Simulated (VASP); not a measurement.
# TiAl3 (Pm-3m) in VASP: further runs

The runs below take TiAl3 through vibrations by perturbation theory, with LDA.

All numbers are computed with VASP 6.6.1; they aren't measurements. Logs are shortened: lines on timing, memory, paths and dates and some standing lists are left out, and cuts for length are marked.

## Step 1: The cell of the first run

It takes space group Pm-3m (No. 221, cubic). The conventional cell has a = 3.732 Å, b = 3.732 Å, c = 3.732 Å, α = 90.00°, β = 90.00°, γ = 90.00°. Within 3.5 Å of Ti (site symmetry m-3m) lie 12 Al at 2.64 Å. Within 3.5 Å of Al (site symmetry 4/mmm) lie 4 Ti at 2.64 Å and 8 Al at 2.64 Å.

## Step 2: Vibrations by perturbation theory, LDA

Contents of INCAR:

```
  PREC = Accurate
  ENCUT = 520
  EDIFF = 1E-8
  ISMEAR = -1
  SIGMA = 0.15
  LREAL = F
  LASPH = T
  NELM = 60
  ALGO = Normal
  ISIF = 2
  LWAVE = F
  LCHARG = F
  IBRION = 8
  NSW = 1
```

Contents of KPOINTS:

```
Automatic mesh
0
Gamma
  12 12 12
```

Contents of POSCAR:

```
TiAl3
1.0
    3.7324236050      0.0000000000      0.0000000000
    0.0000000000      3.7324236050      0.0000000000
    0.0000000000      0.0000000000      3.7324236050
Ti Al
1 3
Direct
    0.0000000000      0.0000000000      0.0000000000
    0.5000000000      0.5000000000      0.0000000000
    0.5000000000      0.0000000000      0.5000000000
    0.0000000000      0.5000000000      0.5000000000
```

Potentials or basis: VASP PAW LDA potentials, release 64 (Ti_sv, Al).

The run is started by

```sh
> cat potpaw_LDA.64/Ti_sv/POTCAR potpaw_LDA.64/Al/POTCAR > POTCAR
> mpirun -np 1 vasp_std > vasp.out
```

OUTCAR:

```text
PREC = Accurate
   ENCUT = 520
   EDIFF = 1E-8
   ISMEAR = -1
   LREAL = F
   LASPH = T
   NELM = 60
   ISIF = 2
   IBRION = 8
   NSW = 1

 ion  position               nearest neighbor table
   1  0.000  0.000  0.000-   2 2.64   3 2.64   4 2.64   3 2.64   4 2.64   2 2.64   4 2.64   4 2.64
                             2 2.64   3 2.64   3 2.64   2 2.64
   2  0.500  0.500  0.000-   1 2.64   3 2.64   4 2.64   3 2.64   4 2.64   1 2.64   3 2.64   3 2.64
                             1 2.64   4 2.64   4 2.64   1 2.64
   3  0.500  0.000  0.500-   1 2.64   2 2.64   4 2.64   1 2.64   2 2.64   2 2.64   4 2.64   2 2.64
                             1 2.64   4 2.64   1 2.64   4 2.64
   4  0.000  0.500  0.500-   1 2.64   2 2.64   3 2.64   1 2.64   2 2.64   1 2.64   3 2.64   1 2.64
                             2 2.64   3 2.64   2 2.64   3 2.64

  LATTYP: Found a simple cubic cell.
 ALAT       =     3.7324236050

  Lattice vectors:

 A1 = (   3.7324236050,   0.0000000000,   0.0000000000)
 A2 = (   0.0000000000,   3.7324236050,   0.0000000000)
 A3 = (   0.0000000000,   0.0000000000,   3.7324236050)

Analysis of symmetry for initial positions (statically):
=====================================================================
 Subroutine PRICEL returns:
 Original cell was already a primitive cell.

 Routine SETGRP: Setting up the symmetry group for a
 simple cubic supercell.

 Subroutine GETGRP returns: Found 48 space group operations
 (whereof 48 operations were pure point group operations)
 out of a pool of 48 trial point group operations.

The static configuration has the point symmetry O_h .

Analysis of symmetry for dynamics (positions and initial velocities):
=====================================================================
 Subroutine PRICEL returns:
 Original cell was already a primitive cell.

 Routine SETGRP: Setting up the symmetry group for a
 simple cubic supercell.

 Subroutine GETGRP returns: Found 48 space group operations
 (whereof 48 operations were pure point group operations)
 out of a pool of 48 trial point group operations.

The dynamic configuration has the point symmetry O_h .

 Subroutine INISYM returns: Found 48 space group operations
 (whereof 48 operations are pure point group operations),
 and found     1 'primitive' translations

----------------------------------------------------------------------------------------

                                     Primitive cell

  volume of cell :      51.9963

  direct lattice vectors                    reciprocal lattice vectors
     3.732423605  0.000000000  0.000000000     0.267922429  0.000000000  0.000000000
     0.000000000  3.732423605  0.000000000     0.000000000  0.267922429  0.000000000
     0.000000000  0.000000000  3.732423605     0.000000000  0.000000000  0.267922429

  length of vectors
     3.732423605  3.732423605  3.732423605     0.267922429  0.267922429  0.267922429

  position of ions in fractional coordinates (direct lattice)
     0.000000000  0.000000000  0.000000000
     0.500000000  0.500000000  0.000000000
     0.500000000  0.000000000  0.500000000
     0.000000000  0.500000000  0.500000000

  ion indices of the primitive-cell ions
   primitive index   ion index
                 1           1
                 2           2
                 3           3
[... 136 lines left out ...]
      5      -0.9201      2.00000
      6       7.3743      2.00000
      7       7.3743      2.00000
      8       8.6585      2.00000
      9       8.6585      2.00000
     10       8.6585      2.00000
     11      11.0068      0.61515
     12      11.0068      0.61515
     13      11.0068      0.61515
     14      11.5298      0.02682
[... 377 lines left out ...]
      1     -44.9441      2.00000
      2     -21.7353      2.00000
      3     -21.7259      2.00000
      4     -21.6899      2.00000
      5       1.8882      2.00000
      6       3.8746      2.00000
      7       5.2006      2.00000
      8       6.9306      2.00000
      9       8.9852      1.99999
     10       9.6577      1.99944
     11      11.2598      0.15197
     12      11.9274      0.00192
     13      12.1916      0.00033
     14      12.9139      0.00000

 [... further k-points ...]
[... 5 lines left out ...]
  --------------------------------------------------------------------------------------
  -------------------------------------------------------------------------------------
  Total        7.2365672      7.2365672      7.2365672      0.0000000      0.0000000      0.0000000
  in kB      222.9823033    222.9823033    222.9823033      0.0000000      0.0000000      0.0000000
  external PRESSURE =     222.9823033 kB  Pullay stress =       0.0000000 kB

 VOLUME and BASIS-vectors are now :
 -----------------------------------------------------------------------------
  energy-cutoff  :      520.00
  volume of cell :       52.00
      direct lattice vectors                 reciprocal lattice vectors
     3.732423605  0.000000000  0.000000000     0.267922429  0.000000000  0.000000000
     0.000000000  3.732423605  0.000000000     0.000000000  0.267922429  0.000000000
     0.000000000  0.000000000  3.732423605     0.000000000  0.000000000  0.267922429

 POSITION                                       TOTAL-FORCE (eV/Angst)
 -----------------------------------------------------------------------------------
      0.00000      0.00000      0.00000         0.000000      0.000000      0.000000
      1.86621      1.86621      0.00000         0.000000      0.000000      0.000000
      1.86621      0.00000      1.86621         0.000000      0.000000      0.000000
      0.00000      1.86621      1.86621         0.000000      0.000000      0.000000
 -----------------------------------------------------------------------------------
    total drift:                               -0.000000     -0.000000     -0.000000

  FREE ENERGIE OF THE ION-ELECTRON SYSTEM (eV)
  ---------------------------------------------------
  free  energy   TOTEN  =       -22.2836793057 eV

  energy  without entropy=      -22.1469030860  energy(sigma->0) =      -22.21529120

[... ionic steps 2 to 3 ...]

--------------------------------------- Ionic step        4  -------------------------------------------

------------------------ aborting loop because EDIFF is reached ----------------------------------------
[... 7 lines left out ...]
[... ionic steps 8 to 8 ...]

--------------------------------------- Ionic step        9  -------------------------------------------

 Free energy of the ion-electron system (eV)
  ---------------------------------------------------
  ---------------------------------------------------
  free energy    TOTEN  =        -0.00808929 eV

  energy without entropy =       -0.00808929

------------------------ aborting loop because EDIFF is reached ----------------------------------------

 INTERNAL STRAIN TENSOR  FOR ION    2  DIRECTION 3   (eV/Angst):
 -----------------------------------------------------------------------------
    -0.01285  0.00000 -0.00000
     0.00000 -0.01285  0.00000
    -0.00000  0.00000  0.01981

 INTERNAL STRAIN TENSOR FOR ION    4 for displacements in x,y,z  (eV/Angst):
          X           Y           Z          XY          YZ          ZX
  --------------------------------------------------------------------------------
  x     0.00000     0.00000     0.00000     0.00000     0.00000     0.00000
  y     0.00000     0.00000     0.00000     0.00000     0.00000     0.00000
  z     0.00000     0.00000     0.00000     0.00000     0.00000     0.00000

 SECOND DERIVATIVES (NOT SYMMETRIZED)
 ------------------------------------
               1X          1Y          1Z          2X          2Y          2Z          3X          3Y          3Z          4X          4Y          4Z
  1X   -14.795353   -0.000000    0.000000    6.753103    0.000000   -0.000000    6.753103   -0.000000    0.000000    1.289147   -0.000000    0.000000
  1Y    -0.000000  -14.795353   -0.000000    0.000000    6.753103    0.000000   -0.000000    1.289147   -0.000000   -0.000000    6.753103   -0.000000
  1Z    -0.000000   -0.000000  -14.795353   -0.000000   -0.000000    1.289147    0.000000    0.000000    6.753103    0.000000    0.000000    6.753103
  2X     6.746474    0.000000    0.000000  -11.802853    0.000000    0.000000    0.217359    0.000000    0.000000    4.839020    0.000000    0.000000
  2Y     0.000000    6.746474    0.000000    0.000000  -11.802853    0.000000    0.000000    4.839020    0.000000    0.000000    0.217359    0.000000
  2Z    -0.000000   -0.000000    1.281794   -0.000000   -0.000000  -10.956970   -0.000000    0.000000    4.837588    0.000000   -0.000000    4.837588
  3X     6.746474    0.000000    0.000000    0.217359    0.000000    0.000000  -11.802853    0.000000    0.000000    4.839020    0.000000    0.000000
  3Y    -0.000000    1.281794   -0.000000   -0.000000    4.837588   -0.000000   -0.000000  -10.956970    0.000000   -0.000000    4.837588    0.000000
  3Z     0.000000    0.000000    6.746474    0.000000    0.000000    4.839020    0.000000    0.000000  -11.802853    0.000000    0.000000    0.217359
  4X     1.281794   -0.000000    0.000000    4.837588   -0.000000    0.000000    4.837588   -0.000000   -0.000000  -10.956970   -0.000000    0.000000
  4Y     0.000000    6.746474    0.000000    0.000000    0.217359    0.000000    0.000000    4.839020    0.000000    0.000000  -11.802853    0.000000
  4Z     0.000000    0.000000    6.746474    0.000000    0.000000    4.839020    0.000000    0.000000    0.217359    0.000000    0.000000  -11.802853

 Eigenvectors and eigenvalues of the dynamical matrix
 ----------------------------------------------------

   1 f  =   13.524841 THz    84.979082 2PiTHz  451.140131 cm-1    55.934222 meV
             X         Y         Z           dx          dy          dz
      0.000000  0.000000  0.000000     0.410963    0.035215   -0.012825
      1.866212  1.866212  0.000000    -0.529567   -0.045378   -0.015973
      1.866212  0.000000  1.866212    -0.529567    0.043859    0.016526
      0.000000  1.866212  1.866212     0.511839   -0.045378    0.016526
[... 71 lines left out ...]
  12 f/i=    0.004090 THz     0.025699 2PiTHz    0.136434 cm-1     0.016916 meV
             X         Y         Z           dx          dy          dz
      0.000000  0.000000  0.000000     0.005926    0.075684    0.604599
      1.866212  1.866212  0.000000     0.004452    0.056852    0.454334
      1.866212  0.000000  1.866212     0.004452    0.056874    0.454158
      0.000000  1.866212  1.866212     0.004453    0.056852    0.454158

--------------------------------------------------------------------------------------------------------

 ELASTIC MODULI CONTR FROM IONIC RELAXATION (kBar)
 Direction    XX          YY          ZZ          XY          YZ          ZX
 --------------------------------------------------------------------------------
 XX           0.0000      0.0000      0.0000      0.0000      0.0000      0.0000
 YY           0.0000      0.0000      0.0000      0.0000      0.0000      0.0000
 ZZ           0.0000      0.0000      0.0000      0.0000      0.0000      0.0000
 XY           0.0000      0.0000      0.0000      0.0000      0.0000      0.0000
 YZ           0.0000      0.0000      0.0000      0.0000      0.0000      0.0000
 ZX           0.0000      0.0000      0.0000      0.0000      0.0000      0.0000
 --------------------------------------------------------------------------------
```

Wall time 8.4 min (1 thread of Intel Xeon 6975P-C, shared host); peak memory 0.59 GiB.

Results:

```yaml
Highest_phonon_frequency_at_Γ_LO-TO_splitting_left_out: 451 cm⁻¹
```

Phonon frequencies in cm⁻¹ (negative: imaginary):
```
              q point                                frequencies
(0.000, 0.000, 0.000)  0 0 0 328 328 328 348 348 348 451 451 451
```

Caveat: the cell wasn't relaxed at this level first, which shifts response properties.

## Step 3: Vibrations by perturbation theory, LDA

This run uses another cell than the first one, of 13.83 Å³/atom, 1.064 times its volume.

Contents of INCAR:

```
PREC     = Accurate       # precision mode
ENCUT    = 520            # plane-wave cutoff, eV
EDIFF    = 1E-8           # SCF threshold, eV
ISMEAR   = -1             # smearing method
SIGMA    = 0.15           # smearing width, eV
LREAL    = F              # projectors in reciprocal space
LASPH    = T              # aspherical terms in the spheres
NELM     = 60             # most SCF steps
ALGO     = Fast           # electronic algorithm
ISIF     = 2              # what is computed and relaxed
LWAVE    = F              # write WAVECAR
LCHARG   = F              # write CHGCAR
NBANDS   = 18             # bands
IBRION   = 8              # ionic algorithm
NSW      = 1              # ionic steps
```

KPOINTS is that of step 2.

Contents of POSCAR:

```
TiAl3
1.0
    3.8099961015      0.0000000000      0.0000000000
    0.0000000000      3.8099961015      0.0000000000
    0.0000000000      0.0000000000      3.8099961015
Ti Al
1 3
Direct
    0.0000000000      0.0000000000      0.0000000000
    0.5000000000      0.5000000000      0.0000000000
    0.5000000000      0.0000000000      0.5000000000
    0.0000000000      0.5000000000      0.5000000000
```

Potentials or basis: VASP PAW LDA potentials, release 64 (Ti_sv, Al).

The run is started by

```sh
> cat potpaw_LDA.64/Ti_sv/POTCAR potpaw_LDA.64/Al/POTCAR > POTCAR
> mpirun -np 1 vasp_std > vasp.out
```

OUTCAR:

```text
PREC = Accurate
   ENCUT = 520
   EDIFF = 1E-8
   ISMEAR = -1
   LREAL = F
   LASPH = T
   NELM = 60
   ISIF = 2
   IBRION = 8
   NSW = 1

 ion  position               nearest neighbor table
   1  0.000  0.000  0.000-   2 2.69   3 2.69   4 2.69   3 2.69   4 2.69   2 2.69   4 2.69   4 2.69
                             2 2.69   3 2.69   3 2.69   2 2.69
   2  0.500  0.500  0.000-   1 2.69   3 2.69   4 2.69   3 2.69   4 2.69   1 2.69   3 2.69   3 2.69
                             1 2.69   4 2.69   4 2.69   1 2.69
   3  0.500  0.000  0.500-   1 2.69   2 2.69   4 2.69   1 2.69   2 2.69   2 2.69   4 2.69   2 2.69
                             1 2.69   4 2.69   1 2.69   4 2.69
   4  0.000  0.500  0.500-   1 2.69   2 2.69   3 2.69   1 2.69   2 2.69   1 2.69   3 2.69   1 2.69
                             2 2.69   3 2.69   2 2.69   3 2.69

  LATTYP: Found a simple cubic cell.
 ALAT       =     3.8099961015

  Lattice vectors:

 A1 = (   3.8099961015,   0.0000000000,   0.0000000000)
 A2 = (   0.0000000000,   3.8099961015,   0.0000000000)
 A3 = (   0.0000000000,   0.0000000000,   3.8099961015)

Analysis of symmetry for initial positions (statically):
=====================================================================
 Subroutine PRICEL returns:
 Original cell was already a primitive cell.

 Routine SETGRP: Setting up the symmetry group for a
 simple cubic supercell.

 Subroutine GETGRP returns: Found 48 space group operations
[... 739 lines left out ...]
  energy without entropy =       -0.00789013

------------------------ aborting loop because EDIFF is reached ----------------------------------------

 INTERNAL STRAIN TENSOR  FOR ION    2  DIRECTION 3   (eV/Angst):
 -----------------------------------------------------------------------------
    -0.01180  0.00000 -0.00000
     0.00000 -0.01180  0.00000
     0.00000  0.00000  0.01904

 INTERNAL STRAIN TENSOR FOR ION    4 for displacements in x,y,z  (eV/Angst):
          X           Y           Z          XY          YZ          ZX
  --------------------------------------------------------------------------------
  x     0.00000     0.00000     0.00000     0.00000     0.00000     0.00000
  y     0.00000     0.00000     0.00000     0.00000     0.00000     0.00000
  z     0.00000     0.00000     0.00000     0.00000     0.00000     0.00000

 SECOND DERIVATIVES (NOT SYMMETRIZED)
 ------------------------------------
               1X          1Y          1Z          2X          2Y          2Z          3X          3Y          3Z          4X          4Y          4Z
  1X   -12.350810   -0.000000    0.000000    5.585780    0.000000    0.000000    5.585780   -0.000000   -0.000000    1.179250    0.000000   -0.000000
  1Y    -0.000000  -12.350810   -0.000000    0.000000    5.585780   -0.000000    0.000000    1.179250    0.000000   -0.000000    5.585780    0.000000
  1Z    -0.000000   -0.000000  -12.350810    0.000000    0.000000    1.179250    0.000000   -0.000000    5.585780   -0.000000    0.000000    5.585780
  2X     5.578219    0.000000    0.000000   -9.831392    0.000000    0.000000    0.272464    0.000000    0.000000    3.980709    0.000000    0.000000
  2Y     0.000000    5.578219    0.000000    0.000000   -9.831392    0.000000    0.000000    3.980709    0.000000    0.000000    0.272464    0.000000
  2Z     0.000000    0.000000    1.171099    0.000000    0.000000   -9.131319    0.000000   -0.000000    3.980110   -0.000000    0.000000    3.980110
  3X     5.578219    0.000000    0.000000    0.272464    0.000000    0.000000   -9.831392    0.000000    0.000000    3.980709    0.000000    0.000000
  3Y    -0.000000    1.171099    0.000000    0.000000    3.980110    0.000000    0.000000   -9.131319   -0.000000   -0.000000    3.980110   -0.000000
  3Z     0.000000    0.000000    5.578219    0.000000    0.000000    3.980709    0.000000    0.000000   -9.831392    0.000000    0.000000    0.272464
  4X     1.171099    0.000000   -0.000000    3.980110    0.000000    0.000000    3.980110   -0.000000    0.000000   -9.131319    0.000000   -0.000000
  4Y     0.000000    5.578219    0.000000    0.000000    0.272464    0.000000    0.000000    3.980709    0.000000    0.000000   -9.831392    0.000000
  4Z     0.000000    0.000000    5.578219    0.000000    0.000000    3.980709    0.000000    0.000000    0.272464    0.000000    0.000000   -9.831392

 Eigenvectors and eigenvalues of the dynamical matrix
 ----------------------------------------------------

   1 f  =   12.284083 THz    77.183167 2PiTHz  409.752887 cm-1    50.802860 meV
             X         Y         Z           dx          dy          dz
      0.000000  0.000000  0.000000     0.322583    0.257427    0.000118
      1.904998  1.904998  0.000000    -0.415619   -0.331671    0.000147
      1.904998  0.000000  1.904998    -0.415619    0.320598   -0.000152
      0.000000  1.904998  1.904998     0.401744   -0.331671   -0.000152
[... 71 lines left out ...]
  12 f/i=    0.004847 THz     0.030451 2PiTHz    0.161662 cm-1     0.020044 meV
             X         Y         Z           dx          dy          dz
      0.000000  0.000000  0.000000     0.028016    0.022880    0.608178
      1.904998  1.904998  0.000000     0.021050    0.017191    0.457138
      1.904998  0.000000  1.904998     0.021050    0.017198    0.456957
      0.000000  1.904998  1.904998     0.021058    0.017191    0.456957

--------------------------------------------------------------------------------------------------------

 ELASTIC MODULI CONTR FROM IONIC RELAXATION (kBar)
 Direction    XX          YY          ZZ          XY          YZ          ZX
 --------------------------------------------------------------------------------
 XX           0.0000      0.0000      0.0000      0.0000      0.0000      0.0000
 YY           0.0000      0.0000      0.0000      0.0000      0.0000      0.0000
 ZZ           0.0000      0.0000      0.0000      0.0000      0.0000      0.0000
 XY           0.0000      0.0000      0.0000      0.0000      0.0000      0.0000
 YZ           0.0000      0.0000      0.0000      0.0000      0.0000      0.0000
 ZX           0.0000      0.0000      0.0000      0.0000      0.0000      0.0000
 --------------------------------------------------------------------------------
```

Run time: 14 min. Hardware: 1 thread of Intel Xeon 6975P-C, shared host; peak memory 0.71 GiB.

What came out:

| Property | Result |
| --- | --- |
| Highest phonon frequency at Γ, LO-TO splitting left out | 410 cm⁻¹ |

Phonon frequencies in cm⁻¹ (negative: imaginary):
| q point | frequencies |
| --- | --- |
| (0.000, 0.000, 0.000) | 0 0 0 301 301 301 319 319 319 410 410 410 |

Caveat: the cell wasn't relaxed at this level first, which shifts response properties.

A second look at the settings:

There is a warning in the output of one of the VASP runs behind these results (TiAl3, LDA, 12×12×12 mesh):

```
Your highest band is occupied at some k-points! Unless you are
performing a calculation for an insulator or semiconductor, without
unoccupied bands, you have included TOO FEW BANDS!! Please increase
the parameter NBANDS in file INCAR to ensure that the highest band
is unoccupied at all k-points. It is always recommended to include
a few unoccupied bands to accelerate the convergence of
molecular-dynamics runs (even for insulators or semiconductors),
since the presence of unoccupied bands improves wavefunction
prediction and helps to suppress 'band-crossings'.
```

With 14 bands the highest one wasn't always empty. A run without an empty band can't tell whether further states should be occupied, and if they should, its results are off.

So the calculation was run again with this line in the INCAR, all else as before:

```
NBANDS = 20
```

The warning no longer appears.

|  | first run | second run |
| --- | --- | --- |
| lowest mode of the calculated cell (cm⁻¹) | 0 | 0 |
| highest mode of the calculated cell (cm⁻¹) | 451 | 451 |

Here the values hardly move, which could only be known by checking.

Both runs used VASP 6.6.1, the later one in a build with local bug fixes. The second took 12 min on one core of an Intel Xeon Platinum 8375C, on a shared host.
